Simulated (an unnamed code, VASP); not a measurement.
# Cross-check of Te2W between VASP and the unnamed code, part 2 of 2

One calculation is typed for both programs; each brings its own data sets. How far apart do they land? Of the first pair: The structure shown is the start of the unnamed-code relaxation below; VASP solves that cell, so the two are compared at the walk's first step.

VASP 6.6.1 and the unnamed code.

So far: Starting point; the unnamed code: relaxation, PBE; VASP: single point, PBE, start cell, pair 1.

**3. VASP: single point, PBE, start cell, pair 1 (continued)**

Level of this step: PBE, no spin polarisation; plane waves and PAW (W, Te) (VASP).

Numbers of over 12 decimals in the logs are rounded to 6 here.

From OUTCAR (step 3):

```text
ion  position               nearest neighbor table
   1  0.000  0.333  0.315-   2 2.77   2 2.77   2 2.77   3 2.77   3 2.77   3 2.77
   2  0.000  0.000  0.374-   1 2.77   1 2.77   1 2.77   3 3.64
   3  0.000  0.000  0.256-   1 2.77   1 2.77   1 2.77   2 3.64

  LATTYP: Found a hexagonal cell.
 ALAT       =     3.6200085953
 C/A-ratio  =     8.5852920460

 Subroutine GETGRP returns: Found  6 space group operations
 (whereof  6 operations were pure point group operations)

The static configuration has the point symmetry C_3v.

 Found     24 irreducible k-points:

   k-points           NKPTS =     24   k-points in BZ     NKDIM =     24   number of bands    NBANDS=     15

   dimension x,y,z NGX =    28 NGY =   48 NGZ =  240
   dimension x,y,z NGXF=    56 NGYF=   96 NGZF=  480

   ENCUT  =  520.0 eV  38.22 Ry    6.18 a.u.   6.73 11.66 57.79*2*pi/ulx,y,z

   NELECT =      18.0000    total number of electrons

 k-points in reciprocal lattice and weights: Automatic mesh
   0.00000000  0.00000000  0.00000000       0.005
   0.07142857 -0.00000000  0.00000000       0.031
   0.14285714 -0.00000000  0.00000000       0.031
   0.21428571  0.00000000  0.00000000       0.031
   0.28571429  0.00000000  0.00000000       0.031
   0.35714286 -0.00000000  0.00000000       0.031
   0.42857143  0.00000000  0.00000000       0.031
   0.50000000  0.00000000  0.00000000       0.015
   0.00000000  0.07142857  0.00000000       0.031
[...]
0.00000000  0.28571429  0.00000000       0.031
  -0.35714286  0.28571429  0.00000000       0.031

 dipolmoment           0.000000      0.000000      0.000118 electrons x Angstroem

 average (electrostatic) potential at core
       1 -47.9626       2 -96.4221       3 -96.4229

 E-fermi :  -1.7107

 k-point     1 :       0.0000    0.0000    0.0000
  band No.  band energies     occupation
    ...
      5      -4.0012      2.00000
      6      -4.0012      2.00000
      7      -3.1395      2.00000
      8      -3.1395      2.00000
      9      -2.5948      2.00000
     10       0.6621      0.00000
     11       0.6621      0.00000
     12       0.9001      0.00000
     13       0.9001      0.00000
     14       1.6728      0.00000
    ...

 k-point     2 :       0.0714   -0.0000    0.0000
  band No.  band energies     occupation
    ...
      5      -4.3255      2.00000
      6      -3.8482      2.00000
      7      -3.4872      2.00000
      8      -3.0638      2.00000
      9      -2.6484      2.00000
     10       0.0461      0.00000
     11       0.0904      0.00000
     12       0.4917      0.00000
     13       0.8938      0.00000
     14       2.0980      0.00000
    ...

 k-point     3 :       0.1429   -0.0000    0.0000
  band No.  band energies     occupation
    ...
      5      -4.9436      2.00000
      6      -4.4617      2.00000
      7      -3.7074      2.00000
      8      -3.1387      2.00000
      9      -2.8414      2.00000
     10      -0.6949      0.00000
     11      -0.2564      0.00000
     12      -0.1999      0.00000
     13       1.2584      0.00000
     14       2.7593      0.00000
    ...

  Total       -1.9758383     -1.9758384     -1.7457702      0.0000006      0.0000000      0.0000000
  in kB       -8.9752716     -8.9752723     -7.9301841      0.0000029      0.0000000      0.0000000
  external PRESSURE =      -8.6269093 kB  Pullay stress =       0.0000000 kB

  energy-cutoff  :      520.00
  volume of cell :      352.71
      direct lattice vectors                 reciprocal lattice vectors
     3.620008000  0.000000000  0.000000000     0.276242483 -0.478465912  0.000000000
     5.430011000  3.135019000  0.000000000     0.000000000  0.318977333  0.000000000
     0.000000000  0.000000000 31.078831000     0.000000000  0.000000000  0.032176242

 POSITION                                       TOTAL-FORCE (eV/Angst)
 -----------------------------------------------------------------------------------
      1.81000      1.04501      9.79065        -0.000000      0.000000     -0.018354
      0.00000      0.00000     11.60945         0.000000      0.000000     -0.467318
      0.00000      0.00000      7.97003         0.000000      0.000000      0.485672
 -----------------------------------------------------------------------------------
    total drift:                               -0.000011      0.000013      0.000038

  FREE ENERGIE OF THE ION-ELECTRON SYSTEM (eV)
  ---------------------------------------------------
  free  energy   TOTEN  =       -19.4400223202 eV

  energy  without entropy=      -19.4400203825  energy(sigma->0) =      -19.44002135

 vacuum level on the upper side and lower side of the slab         2.526         2.524

 total charge
# of ion       s       p       d       tot
------------------------------------------
    1        0.496   0.478   4.047   5.021
    2        1.380   1.972   0.058   3.409
    3        1.380   1.971   0.058   3.409
--------------------------------------------------
tot          3.255   4.421   4.163  11.839

[... 3 further parts left out ...]
```

This run has no spin polarisation, so a moment on W, if there is one, isn't seen. The gap is read on the k-mesh alone, so it is an upper bound where the band edges lie off the mesh. The data set W keeps the semicore shell frozen, which is cheaper and a little less accurate.

**4. Differences**

Known differences besides the potentials themselves: the unnamed code cuts the interaction across the vacuum, VASP repeats the sheet with a dipole correction (LDIPOL); the data sets hold 46 valence electrons in the unnamed code (on its default PAW (the set named soft_2) files) and 18 in VASP; the cutoff is 420 eV in the unnamed code and 520 eV in VASP. Total energies have different zeros and are not compared.

Forces (eV/Å; atoms numbered as in POSCAR):

```
atom       unnamed x, y, z          VASP x, y, z
  W1  0.000, 0.000, -0.018  0.000, 0.000, -0.018
 Te2  0.000, 0.000, -0.395  0.000, 0.000, -0.467
 Te3   0.000, 0.000, 0.413   0.000, 0.000, 0.486
```

The forces differ by 34 meV/Å r.m.s., which is 15.2 % of the r.m.s. force of 0.225 eV/Å (both taken over all components). Where the cell holds vacuum, a pressure given here is an average over it and none of the material.

**5. The unnamed code: relaxation, PBE**

This run makes the geometry at which the two programs are then compared.

The structure compared here is the end of the unnamed-code relaxation.

This is the run of step 2 again, met here at its other cell.

**6. VASP: single point, PBE, relaxed cell, pair 2**

The same cell, functional, mesh and smearing now go to VASP, with its own data sets.

INCAR

```
SYSTEM = Te2W
PREC = Accurate
ENCUT = 520
EDIFF = 1E-06
NELM = 120
ISMEAR = -1
SIGMA = 0.05
LREAL = .FALSE.
ALGO = Normal
GGA = PE
NBANDS = 15
LASPH = .TRUE.
LORBIT = 11
LWAVE = .FALSE.
LCHARG = .FALSE.
ISIF = 2
LDIPOL = .TRUE.
IDIPOL = 3
DIPOL = 0.5 0.5 0.315
LVHAR = .TRUE.
GGA_COMPAT = .FALSE.
EFERMI = MIDGAP
NELMDL = -8
KPAR = 2
```

POSCAR

```
Te2W
1.0
    3.5584109922      0.0000000000      0.0000000000
    5.3376164883      3.0816743163      0.0000000000
    0.0000000000      0.0000000000     31.0788305415
W Te
1 2
Direct
    0.0000000000      0.3333333333      0.3150068355
    0.0000000000      0.0000000000      0.3733543045
    0.0000000000      0.0000000000      0.2566593689
```

KPOINTS

```
Automatic mesh
0
Gamma
14 14 1
0 0 0
```

Potentials, in the order of the species: W and Te (PBE family, release 64).

Command:

```bash
$ mpirun -np 2 vasp_std
```

Output:

```text
[... set-up lines as in an earlier step ...]
 entering main loop
       N       E                     dE             d eps       ncg     rms          rms(c)
DAV:   1     0.116817416412E+03    0.11682E+03   -0.52234E+03   720   0.815E+02
DAV:   2    -0.559326627724E+01   -0.12241E+03   -0.11411E+03  1174   0.136E+02
DAV:   3    -0.197911088483E+02   -0.14198E+02   -0.13994E+02  1029   0.564E+01
DAV:   4    -0.202318441173E+02   -0.44074E+00   -0.43770E+00   971   0.129E+01
[...]
DAV:  24    -0.194816091105E+02   -0.43733E-05   -0.15029E-07   633   0.169E-03    0.754E-04
DAV:  25    -0.194816103880E+02   -0.12776E-05   -0.28719E-08   661   0.897E-04    0.111E-03
DAV:  26    -0.194816108379E+02   -0.44986E-06   -0.59559E-09   675   0.355E-04
   1 F= -.19481611E+02 E0= -.19481611E+02  d E =-.637366E-06
```

Hardware: 2 MPI ranks of Intel Xeon Platinum 8488C (Sapphire Rapids), shared host.

From OUTCAR (step 6):

```text
  Total       -0.2288246     -0.2288246     -0.2523175     -0.0000000     -0.0000000      0.0000000
  in kB       -1.0757361     -1.0757361     -1.1861796     -0.0000000     -0.0000000      0.0000000
  external PRESSURE =      -1.1125506 kB  Pullay stress =       0.0000000 kB

 POSITION                                       TOTAL-FORCE (eV/Angst)
 -----------------------------------------------------------------------------------
      1.77921      1.02722      9.79004        -0.000000     -0.000000     -0.000000
      0.00000      0.00000     11.60342         0.000000      0.000000     -0.066521
      0.00000      0.00000      7.97667        -0.000000      0.000000      0.066521
 -----------------------------------------------------------------------------------
    total drift:                                0.000000     -0.000000     -0.000017

  FREE ENERGIE OF THE ION-ELECTRON SYSTEM (eV)
  ---------------------------------------------------
  free  energy   TOTEN  =       -19.4816108379 eV

  energy  without entropy=      -19.4816102005  energy(sigma->0) =      -19.48161052

[... 1 part as in an earlier step ...]

[... 2 further parts left out ...]
[key lines of the parts left out:]
E-fermi :  -1.5506
```

**7. Differences**

What differs besides the data sets and the points named for the pairs above, as far as they apply: the data sets hold 46 valence electrons in the unnamed code (on its default PAW (the set named soft_2) files) and 18 in VASP. Total energies have different zeros and are not compared.

Compared:

```
              quantity  unnamed  VASP  difference
gap on the k mesh (eV)   1.194  1.183      +0.011
```

Forces (eV/Å; atoms numbered as in POSCAR):

```
atom       unnamed x, y, z          VASP x, y, z
  W1   0.000, 0.000, 0.000   0.000, 0.000, 0.000
 Te2   0.000, 0.000, 0.005  0.000, 0.000, -0.067
 Te3  0.000, 0.000, -0.005   0.000, 0.000, 0.067
```

The forces differ by 34 meV/Å r.m.s., where the r.m.s. force is 0.002 eV/Å in the unnamed code and 0.031 eV/Å in VASP: the atoms lie near their places of rest in the unnamed code, so a percentage would say little (all taken over all components). A gap on the mesh is an upper bound, since the band edges may lie between its points; neither run holds spin-orbit coupling, which can move the band edges of a compound of W. Where the cell holds vacuum, a pressure given here is an average over it and none of the material.

**8. Outcome**

| Quantity | Value |
| --- | --- |
| r.m.s. force difference (single point, PBE, start cell, pair 1) | 15 % of the r.m.s. force |
| r.m.s. force difference (single point, PBE, relaxed cell, pair 2) | 34 meV/Å |

What this shows: The r.m.s. force difference is 15 % of the r.m.s. force (single point, PBE, start cell, pair 1), beyond the 3 % picked in this series as the mark of a large difference. The data sets hold unlike numbers of valence electrons (46 in the unnamed code and 18 in VASP), so part of the differences may come from the potentials. What causes the difference of the single point, PBE, start cell, pair 1 pair stays open here. What causes the difference of the single point, PBE, relaxed cell, pair 2 pair stays open here. 1 further pair of this series is not shown here. Such differences can come from data sets, numerical settings and the points named under the comparisons, not from the functional's error against experiment.

[Lines on the potential files, build, host, timing and source positions are cut from VASP's logs without a mark.]

[Logs are printed without paths, hosts, clocks, repeated set-up lines and the standing remarks that a program may print on its own settings, such as how far it seeks lower states.]

[Hosts, paths, dates, database ids (printed as entryN), source tags and the programs' standing remarks are cut or masked in the printed files.]

[VASP runs that did not converge can be left out without a line of their own.]
